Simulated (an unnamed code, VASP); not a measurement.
# SnO2: VASP beside the unnamed code

Aim: how closely do two programs agree when they are given the same cell, functional and k mesh? The cell is taken from a series of runs on this material, whose earlier steps may have relaxed, scaled, displaced or heated it; both programs get it as it stands.

Calculated with the unnamed code; plane waves, with VASP 6.6.1 beside it; PBE.

## (1) Starting point

The cell holds 3 atoms: 1 Sn and 2 O. Its edges and angles: a = 3.132 Å, b = 3.132 Å, c = 28.700 Å, α = 90.0°, β = 90.0°, γ = 120.0°. Vacuum lies along c.

## (2) VASP: zone-centre phonons, PBE

Second derivatives magnify differences that forces hide, and they need a tight electronic threshold.

Lines of VASP's logs that name or quote its potential files are left out.

INCAR reads:

```
SYSTEM = SnO2
PREC = Accurate
ENCUT = 600
EDIFF = 1E-08
NELM = 120
ISMEAR = 0
SIGMA = 0.01
LREAL = .FALSE.
ALGO = Normal
GGA = PE
NBANDS = 19
LORBIT = 11
LWAVE = .FALSE.
LCHARG = .FALSE.
ISIF = 2
LDIPOL = .TRUE.
IDIPOL = 3
DIPOL = 0.5 0.5 0.348
LVHAR = .TRUE.
IBRION = 8
LASPH = .TRUE.
GGA_COMPAT = .FALSE.
EFERMI = MIDGAP
NELMDL = -8
KPAR = 2
```

POSCAR reads:

```
SnO2
1.0
    3.1324402815      0.0000000000      0.0000000000
   -1.5662201407      2.7127728596      0.0000000000
    0.0000000000      0.0000000000     28.7000000000
Sn O
1 2
Direct
    0.3333333333      0.6666666667      0.3484320557
    0.6666666666      0.3333333334      0.3912077540
    0.6666666666      0.3333333334      0.3056563575
```

KPOINTS reads:

```
Automatic mesh
0
Gamma
12 12 1
0 0 0
```

Potentials, in the order of the species: Sn_d and O (PBE family, release 64).

Command:

```sh
> mpirun -np 2 vasp_std
```

Numbers of over 12 decimals in the logs are rounded to 6 here.

What it wrote:

```text
[banner, memory and clock lines left out]
running    2 mpi-ranks, on    1 nodes
 distrk:  each k-point on    1 cores,    2 groups
 distr:  one band on    1 cores,    1 groups

 POSCAR found type information on POSCAR SnO
 POSCAR found :  2 types and       3 ions
 LDA part: xc-table for (Slater+PW92), standard interpolation
 POSCAR, INCAR and KPOINTS ok, starting setup
 FFT: planning ... GRIDC
 FFT: planning ... GRID_SOFT
 FFT: planning ... GRID
 WAVECAR not read
 entering main loop
       N       E                     dE             d eps       ncg     rms          rms(c)
DAV:   1     0.258327662628E+03    0.25833E+03   -0.12210E+04   786   0.124E+03
DAV:   2     0.190563516845E+02   -0.23927E+03   -0.23175E+03   994   0.289E+02
DAV:   3    -0.184384413309E+02   -0.37495E+02   -0.37124E+02   840   0.136E+02
DAV:   4    -0.197038186494E+02   -0.12654E+01   -0.12644E+01  1015   0.308E+01
DAV:   5    -0.197248061493E+02   -0.20987E-01   -0.20986E-01   925   0.384E+00
DAV:   6    -0.197258068716E+02   -0.10007E-02   -0.10007E-02  1040   0.830E-01
DAV:   7    -0.197258320224E+02   -0.25151E-04   -0.25151E-04  1003   0.102E-01
DAV:   8    -0.197258322557E+02   -0.23334E-06   -0.23328E-06  1061   0.108E-02    0.102E+01
DAV:   9    -0.167858128557E+02    0.29400E+01   -0.15427E+01  1155   0.667E+01    0.435E+00
DAV:  10    -0.167618535192E+02    0.23959E-01   -0.10665E+00   778   0.794E+00    0.220E+00
DAV:  11    -0.167296010074E+02    0.32253E-01   -0.14967E-01   984   0.307E+00    0.710E-01
DAV:  12    -0.167243221964E+02    0.52788E-02   -0.18146E-02  1145   0.177E+00    0.152E-01
DAV:  13    -0.167252539210E+02   -0.93172E-03   -0.26232E-03   896   0.500E-01    0.514E-02
DAV:  14    -0.167254204038E+02   -0.16648E-03   -0.57920E-04  1158   0.289E-01    0.265E-02
[...]
DAV:  21    -0.167258123951E+02   -0.89870E-06   -0.45258E-08   789   0.101E-03    0.267E-04
DAV:  22    -0.167258127695E+02   -0.37434E-06   -0.23469E-08   727   0.102E-03    0.942E-05
DAV:  23    -0.167258130681E+02   -0.29857E-06   -0.45521E-09   774   0.469E-04    0.167E-04
DAV:  24    -0.167258132699E+02   -0.20182E-06   -0.32615E-09   670   0.332E-04    0.315E-05
DAV:  25    -0.167258134463E+02   -0.17641E-06   -0.12838E-09   715   0.212E-04    0.840E-05
DAV:  26    -0.167258134828E+02   -0.36523E-07   -0.44783E-10   741   0.185E-04    0.120E-05
DAV:  27    -0.167258135077E+02   -0.24873E-07    0.37616E-11   704   0.887E-05    0.680E-06
DAV:  28    -0.167258135164E+02   -0.86857E-08    0.92866E-11   670   0.641E-05
   1 F= -.16725814E+02 E0= -.16725814E+02  d E =0.000000E+00
 Linear response reoptimize wavefunctions to high precision
DAV:   1    -0.167258135215E+02   -0.51227E-08    0.13490E-10   687   0.403E-05
DAV:   2    -0.167258135215E+02   -0.41837E-10    0.13255E-10   666   0.177E-05
 Linear response DOF=           4
 Linear response progress:
  Degree of freedom:   1/  4
       N       E                     dE             d eps       ncg     rms          rms(c)
RMM:   1    -0.199242681597E+00   -0.19924E+00    0.16970E+00  3550   0.173E+01
RMM:   2    -0.205004353802E+00   -0.57617E-02   -0.17332E-02  5086   0.108E+00    0.964E-02
RMM:   3    -0.204674818234E+00    0.32954E-03   -0.14375E-03  5150   0.269E-01    0.530E-02
RMM:   4    -0.204226975104E+00    0.44784E-03   -0.15189E-04  5385   0.922E-02    0.269E-02
RMM:   5    -0.203998675962E+00    0.22830E-03   -0.32775E-05  5369   0.412E-02    0.635E-03
RMM:   6    -0.203995341664E+00    0.33343E-05   -0.54686E-06  5880   0.149E-02    0.275E-03
RMM:   7    -0.204006027502E+00   -0.10686E-04   -0.99377E-07  5820   0.570E-03    0.316E-04
RMM:   8    -0.204006670599E+00   -0.64310E-06   -0.16964E-06  6011   0.242E-03    0.291E-04
RMM:   9    -0.204008834433E+00   -0.21638E-05   -0.88461E-07  5962   0.126E-03    0.292E-05
RMM:  10    -0.204008879138E+00   -0.44705E-07   -0.63985E-07  6280   0.746E-04    0.238E-05
RMM:  11    -0.204008944714E+00   -0.65577E-07   -0.62245E-07  6266   0.543E-04    0.174E-05
RMM:  12    -0.204009012692E+00   -0.67978E-07   -0.57066E-07  6091   0.459E-04    0.274E-06
RMM:  13    -0.204009017008E+00   -0.43155E-08   -0.48921E-07  6041   0.419E-04    0.137E-06
RMM:  14    -0.204009016332E+00    0.67542E-09   -0.44392E-07  5376   0.400E-04    0.190E-06
RMM:  15    -0.204009025863E+00   -0.95303E-08   -0.41334E-07  5118   0.389E-04    0.794E-07
RMM:  16    -0.204009026266E+00   -0.40353E-09   -0.40206E-07  4471   0.383E-04    0.447E-07
[...]
RMM:  20    -0.204009026013E+00    0.33294E-09   -0.34477E-07  4059   0.375E-04    0.360E-07
RMM:  21    -0.204009025141E+00    0.87258E-09   -0.35290E-07  3918   0.374E-04    0.351E-07
RMM:  22    -0.204009023673E+00    0.14674E-08   -0.33940E-07  3888   0.373E-04    0.573E-07
RMM:  23    -0.204009023257E+00    0.41621E-09   -0.33399E-07  3910   0.373E-04    0.441E-07
RMM:  24    -0.204009023805E+00   -0.54800E-09   -0.32984E-07  3879   0.373E-04    0.445E-07
RMM:  25    -0.204009024027E+00   -0.22253E-09   -0.31820E-07  3952   0.373E-04    0.335E-07
RMM:  26    -0.204009023580E+00    0.44745E-09   -0.31340E-07  3866   0.372E-04    0.451E-07
RMM:  27    -0.204009024355E+00   -0.77520E-09   -0.34194E-07  3953   0.373E-04    0.270E-07
RMM:  28    -0.204009024045E+00    0.31020E-09   -0.33778E-07  3759   0.372E-04    0.374E-07
[...]
RMM:   1    -0.262099426248E+00   -0.26210E+00    0.25030E+00  1038   0.193E+01
RMM:   2    -0.256743232955E+00    0.53562E-02   -0.37403E-02  1393   0.149E+00    0.672E-01
RMM:   3    -0.253212532369E+00    0.35307E-02   -0.66812E-02  1346   0.139E+00    0.110E+00
RMM:   4    -0.234614634381E+00    0.18598E-01   -0.15770E-02  1385   0.816E-01    0.307E-01
RMM:   5    -0.230907786562E+00    0.37068E-02   -0.17517E-02  1452   0.753E-01    0.834E-02
RMM:   6    -0.231074756595E+00   -0.16697E-03   -0.17615E-03  1451   0.213E-01    0.400E-02
RMM:   7    -0.230946815784E+00    0.12794E-03   -0.59730E-04  1401   0.909E-02    0.143E-02
RMM:   8    -0.230964749964E+00   -0.17934E-04   -0.65251E-05  1473   0.354E-02    0.663E-03
RMM:   9    -0.231074121370E+00   -0.10937E-03   -0.54261E-05  1413   0.236E-02    0.266E-03
RMM:  10    -0.231112037322E+00   -0.37916E-04   -0.12510E-05  1442   0.942E-03    0.275E-03
RMM:  11    -0.231160074176E+00   -0.48037E-04   -0.17113E-05  1365   0.932E-03    0.111E-03
RMM:  12    -0.231161538009E+00   -0.14638E-05   -0.27737E-06  1496   0.408E-03    0.729E-04
RMM:  13    -0.231159069426E+00    0.24686E-05    0.51274E-07  1455   0.285E-03    0.363E-04
RMM:  14    -0.231150441856E+00    0.86276E-05   -0.24873E-08  1493   0.157E-03    0.116E-04
[...]
RMM:  19    -0.231139005817E+00    0.17758E-06   -0.21620E-07  1493   0.394E-04    0.100E-05
RMM:  20    -0.231138834136E+00    0.17168E-06   -0.19805E-07  1465   0.391E-04    0.335E-06
RMM:  21    -0.231138831957E+00    0.21783E-08   -0.31539E-07  1516   0.353E-04    0.153E-06
RMM:  22    -0.231138850050E+00   -0.18093E-07   -0.26725E-07  1437   0.347E-04    0.639E-07
RMM:  23    -0.231138864335E+00   -0.14285E-07   -0.24943E-07  1369   0.343E-04    0.386E-07
RMM:  24    -0.231138885271E+00   -0.20936E-07   -0.25681E-07  1316   0.343E-04    0.522E-07
RMM:  25    -0.231138895000E+00   -0.97291E-08   -0.26773E-07  1240   0.342E-04    0.497E-07
RMM:  26    -0.231138901261E+00   -0.62606E-08   -0.26522E-07  1207   0.342E-04    0.335E-08
 first order change of Fermi-energy   0.12799E+00
 force on displaced ion       1 direction 3 :  -0.000  -0.000 -18.362
 Linear response progress:
  Degree of freedom:   3/  4
       N       E                     dE             d eps       ncg     rms          rms(c)
RMM:   1    -0.365523555708E+00   -0.36552E+00    0.24016E-01  5943   0.380E+00
RMM:   2    -0.354626772660E+00    0.10897E-01   -0.91520E-03  4714   0.103E+00    0.171E-01
RMM:   3    -0.356270831304E+00   -0.16441E-02   -0.12360E-03  5007   0.282E-01    0.936E-02
RMM:   4    -0.357811906771E+00   -0.15411E-02   -0.39899E-04  4767   0.156E-01    0.154E-02
RMM:   5    -0.357761136666E+00    0.50770E-04   -0.35936E-05  5330   0.445E-02    0.476E-03
RMM:   6    -0.357689931941E+00    0.71205E-04   -0.70681E-06  5537   0.178E-02    0.173E-03
RMM:   7    -0.357697636925E+00   -0.77050E-05   -0.20451E-06  5727   0.704E-03    0.904E-04
RMM:   8    -0.357697070674E+00    0.56625E-06    0.29688E-08  5687   0.317E-03    0.424E-04
RMM:   9    -0.357696614816E+00    0.45586E-06   -0.10041E-06  5797   0.154E-03    0.119E-04
RMM:  10    -0.357697158977E+00   -0.54416E-06   -0.62285E-07  5864   0.858E-04    0.412E-05
RMM:  11    -0.357697075304E+00    0.83673E-07   -0.48486E-07  5958   0.561E-04    0.145E-05
RMM:  12    -0.357697303663E+00   -0.22836E-06   -0.67120E-07  5921   0.456E-04    0.536E-06
RMM:  13    -0.357697288792E+00    0.14871E-07   -0.65475E-07  6215   0.412E-04    0.152E-06
RMM:  14    -0.357697298031E+00   -0.92385E-08   -0.67584E-07  5444   0.389E-04    0.110E-06
RMM:  15    -0.357697301877E+00   -0.38459E-08   -0.68539E-07  4514   0.382E-04    0.690E-07
RMM:  16    -0.357697295482E+00    0.63948E-08   -0.66006E-07  4351   0.378E-04    0.447E-07
RMM:  17    -0.357697296893E+00   -0.14109E-08   -0.65430E-07  4093   0.377E-04    0.376E-07
RMM:  18    -0.357697295501E+00    0.13921E-08   -0.68033E-07  4042   0.376E-04    0.386E-07
RMM:  19    -0.357697295348E+00    0.15315E-09   -0.63313E-07  4027   0.376E-04    0.445E-07
 first order change of Fermi-energy  -0.88906E-04
 force on displaced ion       2 direction 1 :  -2.016   0.003  -0.001
 Linear response progress:
  Degree of freedom:   4/  4
       N       E                     dE             d eps       ncg     rms          rms(c)
RMM:   1    -0.408332916299E+00   -0.40833E+00    0.32350E-01  1637   0.433E+00
RMM:   2    -0.391873301322E+00    0.16460E-01   -0.23025E-02  1394   0.113E+00    0.420E-01
RMM:   3    -0.393701233141E+00   -0.18279E-02   -0.19113E-02  1342   0.776E-01    0.467E-01
RMM:   4    -0.390022879156E+00    0.36784E-02   -0.44742E-03  1293   0.406E-01    0.646E-02
RMM:   5    -0.390501282385E+00   -0.47840E-03   -0.18651E-04  1322   0.102E-01    0.294E-02
RMM:   6    -0.390825595031E+00   -0.32431E-03   -0.54112E-05  1423   0.493E-02    0.890E-03
RMM:   7    -0.390845332414E+00   -0.19737E-04   -0.61997E-06  1322   0.184E-02    0.259E-03
RMM:   8    -0.390869920433E+00   -0.24588E-04   -0.18805E-06  1436   0.735E-03    0.133E-03
RMM:   9    -0.390930014792E+00   -0.60094E-04   -0.29020E-06  1340   0.599E-03    0.782E-04
RMM:  10    -0.390938950803E+00   -0.89360E-05   -0.11801E-06  1460   0.263E-03    0.370E-04
RMM:  11    -0.390948873646E+00   -0.99228E-05   -0.95380E-07  1356   0.230E-03    0.185E-04
RMM:  12    -0.390949051201E+00   -0.17756E-06   -0.12468E-06  1446   0.125E-03    0.137E-04
RMM:  13    -0.390947518731E+00    0.15325E-05   -0.68229E-07  1510   0.104E-03    0.554E-05
RMM:  14    -0.390945440769E+00    0.20780E-05    0.13939E-07  1417   0.727E-04    0.275E-05
[...]
RMM:  18    -0.390941330287E+00    0.24492E-06   -0.31933E-07  1504   0.442E-04    0.251E-06
RMM:  19    -0.390941250514E+00    0.79773E-07   -0.43453E-07  1441   0.426E-04    0.146E-06
RMM:  20    -0.390941246028E+00    0.44852E-08   -0.46409E-07  1512   0.406E-04    0.791E-07
RMM:  21    -0.390941273744E+00   -0.27715E-07   -0.64155E-07  1386   0.402E-04    0.488E-07
RMM:  22    -0.390941299423E+00   -0.25680E-07   -0.59765E-07  1413   0.399E-04    0.419E-07
RMM:  23    -0.390941334073E+00   -0.34649E-07   -0.57922E-07  1373   0.399E-04    0.284E-07
RMM:  24    -0.390941342402E+00   -0.83291E-08   -0.50131E-07  1281   0.397E-04    0.509E-07
RMM:  25    -0.390941352126E+00   -0.97238E-08   -0.39548E-07  1191   0.397E-04    0.632E-08
 first order change of Fermi-energy  -0.81168E+00
 force on displaced ion       2 direction 3 :  -0.000   0.000 -18.093
 Linear response finished
```

From OUTCAR (step 2):

```text
ion  position               nearest neighbor table
   1  0.333  0.667  0.348-   3 2.19   3 2.19   3 2.19   2 2.19   2 2.19   2 2.19
   2  0.667  0.333  0.391-   1 2.19   1 2.19   1 2.19
   3  0.667  0.333  0.306-   1 2.19   1 2.19   1 2.19

  LATTYP: Found a hexagonal cell.
 ALAT       =     3.1324402815
 C/A-ratio  =     9.1621858426

 Subroutine GETGRP returns: Found 12 space group operations
 (whereof  6 operations were pure point group operations)

The static configuration has the point symmetry C_3v.
 The point group associated with its full space group is D_3h.

 Found     19 irreducible k-points:

   k-points           NKPTS =     19   k-points in BZ     NKDIM =     19   number of bands    NBANDS=     19

   dimension x,y,z NGX =    28 NGY =   28 NGZ =  240
   dimension x,y,z NGXF=    56 NGYF=   56 NGZF=  480

   ENCUT  =  600.0 eV  44.10 Ry    6.64 a.u.   6.26  6.26 57.32*2*pi/ulx,y,z

   NELECT =      26.0000    total number of electrons

 k-points in reciprocal lattice and weights: Automatic mesh
   0.00000000  0.00000000  0.00000000       0.007
   0.08333333 -0.00000000  0.00000000       0.042
   0.16666667 -0.00000000  0.00000000       0.042
   0.25000000 -0.00000000  0.00000000       0.042
   0.33333333  0.00000000  0.00000000       0.042
   0.41666667 -0.00000000  0.00000000       0.042
   0.50000000 -0.00000000  0.00000000       0.021
   0.08333333  0.08333333  0.00000000       0.042
   0.16666667  0.08333333  0.00000000       0.083
[...]
0.33333333  0.25000000  0.00000000       0.083
   0.33333333  0.33333333  0.00000000       0.014

 dipolmoment           0.000000      0.000000     -0.000000 electrons x Angstroem

 average (electrostatic) potential at core
       1-112.4419       2 -80.3028       3 -80.3028

  Total       -0.8914149     -0.8914149      0.0826215     -0.0000000      0.0000000      0.0000000
  in kB       -5.8561522     -5.8561522      0.5427818     -0.0000000      0.0000000      0.0000000
  external PRESSURE =      -3.7231742 kB  Pullay stress =       0.0000000 kB

  energy-cutoff  :      600.00
  volume of cell :      243.88
      direct lattice vectors                 reciprocal lattice vectors
     3.132440282  0.000000000  0.000000000     0.319239925  0.184313257  0.000000000
    -1.566220141  2.712772860  0.000000000     0.000000000  0.368626513  0.000000000
     0.000000000  0.000000000 28.700000000     0.000000000  0.000000000  0.034843206

 POSITION                                       TOTAL-FORCE (eV/Angst)
 -----------------------------------------------------------------------------------
     -0.00000      1.80852     10.00000         0.000000      0.000000     -0.000000
      1.56622      0.90426     11.22766         0.000000      0.000000      0.065708
      1.56622      0.90426      8.77234        -0.000000      0.000000     -0.065708
 -----------------------------------------------------------------------------------
    total drift:                                0.000002     -0.000001     -0.000094

 Eigenvectors and eigenvalues of the dynamical matrix
 ----------------------------------------------------

   1 f  =   18.539007 THz   116.484013 2PiTHz  618.394694 cm-1    76.671136 meV
             X         Y         Z           dx          dy          dz
     -0.000000  1.808515 10.000000    -0.000000    0.000000   -0.000000
      1.566220  0.904258 11.227663     0.000000   -0.000000   -0.707107
      1.566220  0.904258  8.772337     0.000000   -0.000000    0.707107

   2 f  =   15.752394 THz    98.975209 2PiTHz  525.443300 cm-1    65.146637 meV
             X         Y         Z           dx          dy          dz
     -0.000000  1.808515 10.000000    -0.000000    0.000000    0.395876
      1.566220  0.904258 11.227663     0.000000   -0.000000   -0.649339
      1.566220  0.904258  8.772337     0.000000   -0.000000   -0.649339

   3 f  =    9.507011 THz    59.734312 2PiTHz  317.119753 cm-1    39.317821 meV
             X         Y         Z           dx          dy          dz
     -0.000000  1.808515 10.000000     0.373460    0.269114   -0.000000
      1.566220  0.904258 11.227663    -0.509286   -0.366989   -0.000000
      1.566220  0.904258  8.772337    -0.509286   -0.366989   -0.000000

   4 f  =    9.507011 THz    59.734312 2PiTHz  317.119753 cm-1    39.317821 meV
             X         Y         Z           dx          dy          dz
     -0.000000  1.808515 10.000000    -0.269114    0.373460    0.000000
      1.566220  0.904258 11.227663     0.366989   -0.509286    0.000000
      1.566220  0.904258  8.772337     0.366989   -0.509286    0.000000

   5 f/i=    0.005047 THz     0.031712 2PiTHz    0.168352 cm-1     0.020873 meV
             X         Y         Z           dx          dy          dz
     -0.000000  1.808515 10.000000    -0.769309   -0.443024   -0.000000
      1.566220  0.904258 11.227663    -0.282067   -0.162435   -0.000000
      1.566220  0.904258  8.772337    -0.282067   -0.162435   -0.000000

   6 f/i=    0.005047 THz     0.031712 2PiTHz    0.168352 cm-1     0.020873 meV
             X         Y         Z           dx          dy          dz
     -0.000000  1.808515 10.000000    -0.443024    0.769309   -0.000000
      1.566220  0.904258 11.227663    -0.162435    0.282067   -0.000000
      1.566220  0.904258  8.772337    -0.162435    0.282067   -0.000000

   7 f/i=    1.133986 THz     7.125041 2PiTHz   37.825686 cm-1     4.689785 meV
             X         Y         Z           dx          dy          dz
     -0.000000  1.808515 10.000000     0.000000    0.000000   -0.918304
      1.566220  0.904258 11.227663     0.000000    0.000000   -0.279927
      1.566220  0.904258  8.772337     0.000000    0.000000   -0.279927

   8 f/i=    3.107023 THz    19.521999 2PiTHz  103.639118 cm-1    12.849607 meV
             X         Y         Z           dx          dy          dz
     -0.000000  1.808515 10.000000    -0.000000    0.000000   -0.000000
      1.566220  0.904258 11.227663    -0.413381    0.573686   -0.000000
      1.566220  0.904258  8.772337     0.413381   -0.573686   -0.000000

   9 f/i=    3.107023 THz    19.521999 2PiTHz  103.639118 cm-1    12.849607 meV
             X         Y         Z           dx          dy          dz
     -0.000000  1.808515 10.000000     0.000000   -0.000000   -0.000000
      1.566220  0.904258 11.227663    -0.573686   -0.413381   -0.000000
      1.566220  0.904258  8.772337     0.573686    0.413381   -0.000000

 ELASTIC MODULI CONTR FROM IONIC RELAXATION (kBar)
 Direction    XX          YY          ZZ          XY          YZ          ZX
 --------------------------------------------------------------------------------
 XX         -14.7974     -6.1043    -71.4753     -0.0000      0.0000      0.0000
 YY          -6.1043    -14.7974    -71.4753     -0.0000     -0.0000      0.0000
 ZZ         -71.4753    -71.4753   -488.8338     -0.0000      0.0000      0.0000
 XY          -0.0000     -0.0000     -0.0000     -4.3466     -0.0000      0.0000
 YZ           0.0000     -0.0000      0.0000     -0.0000      0.0000     -0.0000
 ZX           0.0000      0.0000      0.0000      0.0000      0.0000     -0.0000
 --------------------------------------------------------------------------------

 vacuum level on the upper side and lower side of the slab         2.176         2.176
```

The gap is read on the k-mesh alone, so it is an upper bound where the band edges lie off the mesh. Energies printed during the response cycles are not total energies of the cell.

## Correction: the dipole correction in a response run

The input of VASP's phonon run in step 2 combines linear response (IBRION = 8) with the dipole correction (LDIPOL). VASP doesn't warn of that, but in this version the combination can spoil the modes that move atoms along the normal. The modes show it: a free slab can be moved in any direction at no cost, so three of them must be zero, yet only two lie within 10 cm⁻¹ of zero.

The rerun leaves the dipole correction out. Changes to INCAR:

```diff
-LDIPOL = .TRUE.
-IDIPOL = 3
-DIPOL = 0.5 0.5 0.348
-LVHAR = .TRUE.
```

VASP rounds the bands to 24 for these ranks. The runs of the test:

| run | LDIPOL |
| --- | --- |
| first run | on |
| rerun | off |
| finite displacements | on |

The modes in cm⁻¹, with imaginary ones negative and each column sorted, so that a row need not be the same vibration throughout:

| no. | first run | rerun | finite displacements |
| --- | --- | --- | --- |
| 1 | -103.6 | -104.0 | -106.3 |
| 2 | -103.6 | -104.0 | -106.3 |
| 3 | -37.8 | -0.2 | -0.1 |
| 4 | -0.2 | -0.2 | -0.1 |
| 5 | -0.2 | -0.2 | 0.0 |
| 6 | 317.1 | 317.1 | 317.2 |
| 7 | 317.1 | 317.1 | 317.2 |
| 8 | 525.4 | 497.8 | 500.4 |
| 9 | 618.4 | 617.6 | 617.6 |

Finite displacements (IBRION = 6) are an independent check, and do work with the dipole correction. Row by row, the rerun and that check differ by at most 2.7 cm⁻¹. The first run was on 2 MPI ranks of Intel Xeon Platinum 8488C (Sapphire Rapids), shared host. The new runs used another build of VASP 6.6.1, on 16 MPI ranks of AMD EPYC (Zen 4) in a virtual machine, shared host.

Row by row, the first run and the rerun differ most at no. 3 (-37.8 against -0.2 cm⁻¹) and no. 8 (525.4 against 497.8 cm⁻¹). The new values replace the first ones. The other numbers above are still those of the first settings.

[end of part 1 of 2]

[Lines on the potential files, build, host, timing and source positions are cut from VASP's logs without a mark.]

[Logs are printed without paths, hosts, clocks, repeated set-up lines and the standing remarks that a program may print on its own settings, such as how far it seeks lower states.]

[Hosts, paths, dates, database ids (printed as entryN), source tags and the programs' standing remarks are cut or masked in the printed files.]

[VASP runs that did not converge can be left out without a line of their own.]
